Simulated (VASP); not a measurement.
# A point defect in a supercell of Rb2PtF6 (P-3m1)

Wanted: what a point defect costs in Rb2PtF6 (P-3m1) and how the lattice relaxes round it. The start is a computed cell from the Materials Project.

Main program and level: VASP 6.6.1; PBEsol; plane waves and PAW (Rb_pv, Pt, F).

## 1. Set-up

The structure is trigonal, space group P-3m1 (No. 164). Conventional cell: a = 5.925 Å, b = 5.925 Å, c = 4.766 Å, α = 90.00°, β = 90.00°, γ = 120.00°. Nearest to Rb lie 12 F at 2.93 to 3.02 Å. Pt has 6 F at 1.96 Å nearest. Nearest to F lie 1 Pt at 1.96 Å and 4 Rb at 2.93 to 3.02 Å. Farther neighbours and most contacts between anions are not listed.

As a file:

```xyz
9
Lattice="5.9250 0.0000 0.0000 -2.9625 5.1312 0.0000 0.0000 0.0000 4.7658" Properties=species:S:1:pos:R:3 pbc="T T T"
Rb    0.0000    3.4208    3.3884
Rb    2.9625    1.7104    1.3774
Pt    0.0000    0.0000    0.0000
F     4.5010    0.8222    3.7041
F     2.9625    3.4869    3.7041
F     1.4240    0.8222    3.7041
F    -1.5385    4.3090    1.0617
F     0.0000    1.6443    1.0617
F     1.5385    4.3090    1.0617
```

## 2. The host at zero pressure

First cell and atoms are relaxed at a raised cutoff, so that later runs start from this functional's own cell.

INCAR

```
SYSTEM = Rb2PtF6
PREC = Accurate
ENCUT = 520
EDIFF = 1E-06
NELM = 120
ISMEAR = 0
SIGMA = 0.05
LREAL = .FALSE.
ALGO = Normal
GGA = PS
NBANDS = 42
LORBIT = 11
LWAVE = .FALSE.
LCHARG = .FALSE.
KPAR = 4
IBRION = 2
NSW = 40
ISIF = 3
EDIFFG = -0.02
POTIM = 0.4
```

POSCAR

```
Rb2PtF6
1.0
    5.9250219000      0.0000000000      0.0000000000
   -2.9625109000      5.1312194000      0.0000000000
    0.0000000000      0.0000000000      4.7658028000
Rb Pt F
2 1 6
Direct
    0.3333333300      0.6666666700      0.7109763200
    0.6666666700      0.3333333300      0.2890236800
    0.0000000000      0.0000000000      0.0000000000
    0.8397707600      0.1602292400      0.7772196800
    0.8397707600      0.6795415200      0.7772196800
    0.3204584800      0.1602292400      0.7772196800
    0.1602292400      0.8397707600      0.2227803200
    0.1602292400      0.3204584800      0.2227803200
    0.6795415200      0.8397707600      0.2227803200
```

KPOINTS

```
Automatic mesh
0
Gamma
4 4 4
0 0 0
```

Potentials, in the order of the species: Rb_pv, Pt and F (PBE family, release 64).

Command:

```bash
$ mpirun -np 4 vasp_std
```

What it wrote:

```text
[banner, memory and clock lines left out]
running    4 mpi-ranks, on    1 nodes
 distrk:  each k-point on    1 cores,    4 groups
 distr:  one band on    1 cores,    1 groups

 POSCAR found type information on POSCAR RbPtF
 POSCAR found :  3 types and       9 ions
|                                                                             |
|               ----> ADVICE to this user running VASP <----                  |
|                                                                             |
|     You enforced a specific xc type in the INCAR file but a different       |
|     [... a line on the potential file left out ...]
|     I HOPE YOU KNOW WHAT YOU ARE DOING!                                     |
|                                                                             |

 LDA part: xc-table for (Slater+PW92), standard interpolation
 POSCAR, INCAR and KPOINTS ok, starting setup
 FFT: planning ... GRIDC
 FFT: planning ... GRID_SOFT
 FFT: planning ... GRID
 WAVECAR not read
 entering main loop
       N       E                     dE             d eps       ncg     rms          rms(c)
DAV:   1     0.525380016244E+03    0.52538E+03   -0.33987E+04  1092   0.149E+03
DAV:   2    -0.844177256460E+01   -0.53382E+03   -0.51488E+03  1318   0.365E+02
DAV:   3    -0.470471349615E+02   -0.38605E+02   -0.38405E+02  1272   0.102E+02
DAV:   4    -0.474730278924E+02   -0.42589E+00   -0.42541E+00  1288   0.114E+01
DAV:   5    -0.474779562742E+02   -0.49284E-02   -0.49245E-02  1298   0.115E+00    0.348E+01
DAV:   6    -0.404479678827E+02    0.70300E+01   -0.29218E+01  1146   0.348E+01    0.197E+01
DAV:   7    -0.400663005502E+02    0.38167E+00   -0.31107E+00  1146   0.123E+01    0.131E+01
DAV:   8    -0.399903890442E+02    0.75912E-01   -0.57741E-01  1250   0.595E+00    0.107E+00
DAV:   9    -0.399740313028E+02    0.16358E-01   -0.64335E-02  1268   0.159E+00    0.524E-01
DAV:  10    -0.399699494873E+02    0.40818E-02   -0.29751E-02  1226   0.120E+00    0.189E-01
DAV:  11    -0.399695623248E+02    0.38716E-03   -0.33805E-03  1252   0.369E-01    0.868E-02
DAV:  12    -0.399696262539E+02   -0.63929E-04   -0.10305E-04  1168   0.684E-02    0.322E-02
DAV:  13    -0.399696112828E+02    0.14971E-04   -0.77638E-05  1294   0.611E-02    0.644E-03
DAV:  14    -0.399696115358E+02   -0.25301E-06   -0.46805E-06  1204   0.127E-02
   1 F= -.39969612E+02 E0= -.39969612E+02  d E =-.399696E+02
 curvature:   0.00 expect dE= 0.000E+00 dE for cont linesearch  0.000E+00
 trial: gam= 0.00000 g(F)=  0.423E-02 g(S)=  0.258E-03 ort = 0.000E+00 (trialstep = 0.100E+01)
 search vector abs. value=  0.449E-02
 bond charge predicted
       N       E                     dE             d eps       ncg     rms          rms(c)
DAV:   1    -0.399738157855E+02   -0.42045E-02   -0.12219E+00  1092   0.659E+00    0.768E-01
DAV:   2    -0.399732075503E+02    0.60824E-03   -0.32063E-02  1252   0.100E+00    0.352E-01
DAV:   3    -0.399728895821E+02    0.31797E-03   -0.12323E-03  1290   0.282E-01    0.135E-01
DAV:   4    -0.399728686902E+02    0.20892E-04   -0.19122E-04  1176   0.938E-02    0.580E-02
DAV:   5    -0.399728673986E+02    0.12916E-05   -0.16175E-05  1230   0.268E-02    0.195E-02
DAV:   6    -0.399728667538E+02    0.64485E-06   -0.19070E-06   826   0.868E-03
   2 F= -.39972867E+02 E0= -.39972867E+02  d E =-.325522E-02
[...]
3 F= -.39973675E+02 E0= -.39973675E+02  d E =-.406387E-02
[...]
4 F= -.39975784E+02 E0= -.39975784E+02  d E =-.210883E-02
[...]
5 F= -.39978186E+02 E0= -.39978186E+02  d E =-.451093E-02
[...]
6 F= -.39976837E+02 E0= -.39976837E+02  d E =-.316128E-02
 curvature:   5.71 expect dE= 0.176E-01 dE for cont linesearch  0.537E-02
 ZBRENT: bracketing found
 ZBRENT: interpolating
 opt :   1.7562  next Energy=   -39.978661 (dE=-0.499E-02)
 bond charge predicted
       N       E                     dE             d eps       ncg     rms          rms(c)
DAV:   1    -0.400486308661E+02   -0.71794E-01   -0.26282E+00  1096   0.982E+00    0.202E+00
DAV:   2    -0.399845615352E+02    0.64069E-01   -0.23201E-01  1106   0.264E+00    0.492E-01
DAV:   3    -0.399793174937E+02    0.52440E-02   -0.13603E-02  1230   0.862E-01    0.312E-01
DAV:   4    -0.399787847179E+02    0.53278E-03   -0.13414E-03  1144   0.215E-01    0.172E-01
DAV:   5    -0.399786461640E+02    0.13855E-03   -0.27583E-04  1254   0.111E-01    0.380E-02
DAV:   6    -0.399786532407E+02   -0.70767E-05   -0.29168E-05  1276   0.265E-02    0.143E-02
DAV:   7    -0.399786557323E+02   -0.24916E-05   -0.18834E-06   842   0.786E-03    0.185E-03
DAV:   8    -0.399786561237E+02   -0.39134E-06   -0.21994E-07   604   0.289E-03
   7 F= -.39978656E+02 E0= -.39978656E+02  d E =-.498071E-02
 curvature:  -0.50 expect dE=-0.475E-04 dE for cont linesearch -0.668E-07
 trial: gam= 0.09488 g(F)=  0.542E-04 g(S)=  0.399E-04 ort =-0.405E-04 (trialstep = 0.685E+00)
 search vector abs. value=  0.198E-03
 reached required accuracy - stopping structural energy minimisation
```

Run time: 55 s. Hardware: 4 MPI ranks of Intel Xeon 6975P-C (Granite Rapids), shared host; peak memory 1.3 GiB; 3.6 min of CPU time.

The logs omit lines about the potential files and the build; timing stands in the text.

Parts of OUTCAR (step 2):

```text
ion  position               nearest neighbor table
   1  0.333  0.667  0.711-   7 2.93   8 2.93   9 2.93   6 2.98   5 2.98   4 2.98   4 2.98   6 2.98
                             5 2.98   7 3.02   8 3.02   9 3.02   3 3.69   3 3.69   3 3.69   2 3.97
   2  0.667  0.333  0.289-   4 2.93   5 2.93   6 2.93   9 2.98   8 2.98   7 2.98   7 2.98   9 2.98
                             8 2.98   4 3.02   5 3.02   6 3.02   3 3.69   3 3.69   3 3.69   1 3.97
   3  0.000  0.000  0.000-   5 1.96   8 1.96   7 1.96   4 1.96   6 1.96   9 1.96   1 3.69   2 3.69
                             1 3.69   2 3.69   2 3.69   1 3.69
   4  0.840  0.160  0.777-   3 1.96   2 2.93   1 2.98   1 2.98   2 3.02
   5  0.840  0.680  0.777-   3 1.96   2 2.93   1 2.98   1 2.98   2 3.02
   6  0.320  0.160  0.777-   3 1.96   2 2.93   1 2.98   1 2.98   2 3.02
   7  0.160  0.840  0.223-   3 1.96   1 2.93   2 2.98   2 2.98   1 3.02
   8  0.160  0.320  0.223-   3 1.96   1 2.93   2 2.98   2 2.98   1 3.02
   9  0.680  0.840  0.223-   3 1.96   1 2.93   2 2.98   2 2.98   1 3.02

  LATTYP: Found a hexagonal cell.
 ALAT       =     5.9250219000
 C/A-ratio  =     0.8043519299

 Subroutine GETGRP returns: Found 12 space group operations
 (whereof 12 operations were pure point group operations)

The static configuration has the point symmetry D_3d.

 Found     13 irreducible k-points:

   k-points           NKPTS =     13   k-points in BZ     NKDIM =     13   number of bands    NBANDS=     42

   dimension x,y,z NGX =    48 NGY =   48 NGZ =   36
   dimension x,y,z NGXF=    96 NGYF=   96 NGZF=   72

   ENCUT  =  520.0 eV  38.22 Ry    6.18 a.u.  11.02 11.02  8.86*2*pi/ulx,y,z

   NELECT =      66.0000    total number of electrons

 k-points in reciprocal lattice and weights: Automatic mesh
   0.00000000  0.00000000  0.00000000       0.016
   0.25000000  0.00000000  0.00000000       0.094
   0.50000000  0.00000000  0.00000000       0.047
   0.25000000  0.25000000  0.00000000       0.094
   0.00000000  0.00000000  0.25000000       0.031
   0.25000000  0.00000000  0.25000000       0.094
   0.00000000  0.25000000  0.25000000       0.094
   0.50000000  0.00000000  0.25000000       0.094
   0.25000000  0.25000000  0.25000000       0.188
   0.00000000  0.00000000  0.50000000       0.016
   0.25000000  0.00000000  0.50000000       0.094
   0.50000000  0.00000000  0.50000000       0.047
   0.25000000  0.25000000  0.50000000       0.094

 average (electrostatic) potential at core
       1 -13.1707       2 -13.1707       3 -76.1898       4 -79.7901       5 -79.7901
       6 -79.7901       7 -79.7901       8 -79.7901       9 -79.7901

 E-fermi :  -1.5011

 k-point     1 :       0.0000    0.0000    0.0000
  band No.  band energies     occupation
    ...
     29      -3.8863      2.00000
     30      -3.8294      2.00000
     31      -2.0829      2.00000
     32      -1.9541      2.00000
     33      -1.9541      2.00000
     34       1.0374      0.00000
     35       1.0374      0.00000
     36       3.3800      0.00000
     37       6.8864      0.00000
     38       7.5107      0.00000
    ...

 k-point     2 :       0.2500    0.0000    0.0000
  band No.  band energies     occupation
    ...
     29      -3.9204      2.00000
     30      -3.8813      2.00000
     31      -2.0654      2.00000
     32      -1.9554      2.00000
     33      -1.8840      2.00000
     34       0.8840      0.00000
     35       1.0360      0.00000
     36       4.0335      0.00000
     37       6.8880      0.00000
     38       7.1449      0.00000
    ...

 k-point     3 :       0.5000    0.0000    0.0000
  band No.  band energies     occupation
    ...
     29      -4.0138      2.00000
     30      -3.8938      2.00000
     31      -2.0728      2.00000
     32      -1.9423      2.00000
     33      -1.8216      2.00000
     34       0.7327      0.00000
     35       1.0361      0.00000
     36       5.2670      0.00000
     37       5.7849      0.00000
     38       7.1622      0.00000
    ...

  Total       -0.0678553     -0.0678553      0.0100679     -0.0000000      0.0000000      0.0000000
  in kB       -0.7344333     -0.7344333      0.1089701     -0.0000000      0.0000000      0.0000000
  external PRESSURE =      -0.4532988 kB  Pullay stress =       0.0000000 kB

  energy-cutoff  :      520.00
  volume of cell :      148.03
      direct lattice vectors                 reciprocal lattice vectors
     5.969032532  0.000000000  0.000000000     0.167531337  0.096724262 -0.000000000
    -2.984516215  5.169333723 -0.000000000    -0.000000000  0.193448528 -0.000000000
     0.000000000  0.000000000  4.797375366    -0.000000000 -0.000000000  0.208447312

 POSITION                                       TOTAL-FORCE (eV/Angst)
 -----------------------------------------------------------------------------------
      0.00000      3.44622      3.41558        -0.000000     -0.000000      0.015309
      2.98452      1.72311      1.38180        -0.000000     -0.000000     -0.015309
     -0.00000      0.00000      0.00000        -0.000000     -0.000000      0.000000
      4.54625      0.82145      3.74032         0.005952     -0.003436      0.010433
      2.98452      3.52644      3.74032         0.000000      0.006872      0.010433
      1.42279      0.82145      3.74032        -0.005952     -0.003436      0.010433
     -1.56173      4.34789      1.05705        -0.005952      0.003436     -0.010433
      0.00000      1.64289      1.05705        -0.000000     -0.006872     -0.010433
      1.56173      4.34789      1.05705         0.005952      0.003436     -0.010433
 -----------------------------------------------------------------------------------
    total drift:                               -0.000000      0.000000      0.000000

  FREE ENERGIE OF THE ION-ELECTRON SYSTEM (eV)
  ---------------------------------------------------
  free  energy   TOTEN  =       -39.9786561237 eV

  energy  without entropy=      -39.9786561237  energy(sigma->0) =      -39.97865612

 reached required accuracy - stopping structural energy minimisation

 total charge
# of ion       s       p       d       tot
------------------------------------------
    1        0.039   5.998   0.056   6.093
    2        0.039   5.998   0.056   6.093
    3        0.589   0.812   7.809   9.211
    4        1.738   4.309   0.000   6.047
    5        1.738   4.309   0.000   6.047
    6        1.738   4.309   0.000   6.047
    7        1.738   4.309   0.000   6.047
    8        1.738   4.309   0.000   6.047
    9        1.738   4.309   0.000   6.047
--------------------------------------------------
tot         11.096  38.660   7.922  57.678

[... 3 further parts left out ...]
```

The gap is read on the k-mesh alone, so it is an upper bound where the band edges lie off the mesh. The PAW data sets were made with PBE, which is usual practice but a small mismatch for other functionals. The run keeps the 12 symmetry operations of its start, so it cannot find a distortion of lower symmetry.

The steps of the relaxation:

| step | energy less that of the first step (eV) | largest force (eV/Å) | pressure (GPa) | volume (Å³) |
| --- | --- | --- | --- | --- |
| 1 | 0.0000 | 0.1345 | 0.16 | 144.89 |
| 2 | -0.0033 | 0.0384 | 0.47 | 145.16 |
| 3 | -0.0041 | 0.0389 | 0.70 | 145.36 |
| 4 | -0.0062 | 0.0262 | 0.53 | 145.99 |
| 5 | -0.0086 | 0.0153 | 0.18 | 147.20 |
| 6 | -0.0072 | 0.0413 | -0.48 | 149.64 |
| 7 | -0.0090 | 0.0153 | -0.05 | 148.03 |

| conventional cell, symmetrised | before | after | change |
| --- | --- | --- | --- |
| a (Å) | 5.925 | 5.969 | +0.7 % |
| b (Å) | 5.925 | 5.969 | +0.7 % |
| c (Å) | 4.766 | 4.797 | +0.7 % |
| volume (Å³/atom) | 16.10 | 16.45 | +2.2 % |

The atoms that moved most (Å, as changes of fractional coordinates times the final cell):

| atom | dx | dy | dz | length |
| --- | --- | --- | --- | --- |
| F4 | 0.012 | -0.007 | 0.012 | 0.018 |
| F7 | -0.012 | 0.007 | -0.012 | 0.018 |
| F6 | -0.012 | -0.007 | 0.012 | 0.018 |
| F9 | 0.012 | 0.007 | -0.012 | 0.018 |
| F5 | 0.000 | 0.014 | 0.012 | 0.018 |
| F8 | 0.000 | -0.014 | -0.012 | 0.018 |

The relaxed structure:

```
Rb Pt F
1.0
     5.96903    0.00000    0.00000
    -2.98452    5.16933    0.00000
     0.00000    0.00000    4.79738
Rb Pt F
2 1 6
Direct
  0.33333 0.66667 0.71197
  0.66667 0.33333 0.28803
  0.00000 0.00000 0.00000
  0.84109 0.15891 0.77966
  0.84109 0.68218 0.77966
  0.31782 0.15891 0.77966
  0.15891 0.84109 0.22034
  0.15891 0.31782 0.22034
  0.68218 0.84109 0.22034
```

A gap read on the k-mesh alone can miss the band edges.

This step gave:

| Item | Value |
| --- | --- |
| electronic cycles | 55 |
| electrons | 66 |
| free energy (TOTEN) | -39.98 eV |
| Fermi energy | -1.501 eV |
| labelled metallic, from the levels on this mesh | no |
| gap on the k-mesh | 2.540 eV |
| least direct gap on the k-mesh | 2.554 eV |

The run ended after 7 ionic steps, 0.009 eV below its first step, once forces and stress met EDIFFG = -0.02.

## Rerun: LASPH was left off

The input of the relaxation in step 2 doesn't set LASPH, which is off by default. Inside the PAW spheres, exchange and correlation then miss part of what the density's non-spherical shape contributes. That usually matters most for d and f shells, such as those of Pt, and VASP doesn't warn of it.

The rerun turns LASPH on. Its thresholds are tighter too, and the first input is also run with tightened thresholds, to tell their effect from the setting's. Changes to INCAR:

```diff
-EDIFF = 1E-06
+EDIFF = 1E-08
-NELM = 120
+NELM = 300
-NSW = 40
+NSW = 200
-EDIFFG = -0.02
+EDIFFG = -0.007
+LASPH = .TRUE.
```

Started by `mpirun -np 4 vasp_std`, it ends with:

```text
DAV:   6    -0.400299309174E+02   -0.58034E-07   -0.20634E-08   830   0.102E-03    0.529E-04
DAV:   7    -0.400299309469E+02   -0.29515E-07   -0.50943E-09   720   0.464E-04    0.123E-04
DAV:   8    -0.400299309500E+02   -0.31287E-08   -0.13096E-09   572   0.197E-04
  15 F= -.40029931E+02 E0= -.40029931E+02  d E =-.279425E-04
 trial-energy change:   -0.000028  1 .order   -0.000028   -0.000034   -0.000021
 step:   1.9488(harm=  2.3326)  dis= 0.00196  next Energy=   -40.029945 (dE=-0.424E-04)
 reached required accuracy - stopping structural energy minimisation
```

Before and after:

| run | LASPH | gap (eV) | direct gap (eV) | volume (Å³/atom) | lattice constant c (Å) | wall time |
| --- | --- | --- | --- | --- | --- | --- |
| first run | off | 2.540 | 2.554 | 16.447 | 4.797 | 55 s |
| tighter thresholds | off | 2.545 | 2.559 | 16.482 | 4.809 | 4.1 min |
| rerun | on | 2.584 | 2.598 | 16.482 | 4.808 | 3.8 min |

The first run was on 4 MPI ranks of Intel Xeon 6975P-C (Granite Rapids), shared host. The new runs used another build of VASP 6.6.1, on 4 MPI ranks of AMD EPYC (Zen 4) in a virtual machine, shared host.

The gap goes from 2.540 to 2.584 eV (+1.7 %) and the direct gap goes from 2.554 to 2.598 eV (+1.7 %). The new values replace the first ones. The other numbers above are still those of the first settings.

(Continued in part 2 of 5.)

[Lines on the potential files, build, host, timing and source positions are cut from VASP's logs without a mark.]

[Logs are printed without paths, hosts, clocks, repeated set-up lines and the standing remarks that a program may print on its own settings, such as how far it seeks lower states.]

[Hosts, paths, dates, database ids (printed as entryN), source tags and the programs' standing remarks are cut or masked in the printed files.]

[In band tables of VASP the shares of atoms and orbitals are scaled to a sum of 1 inside the atoms' spheres.]

[Runs that stopped without an error message from VASP are left out.]
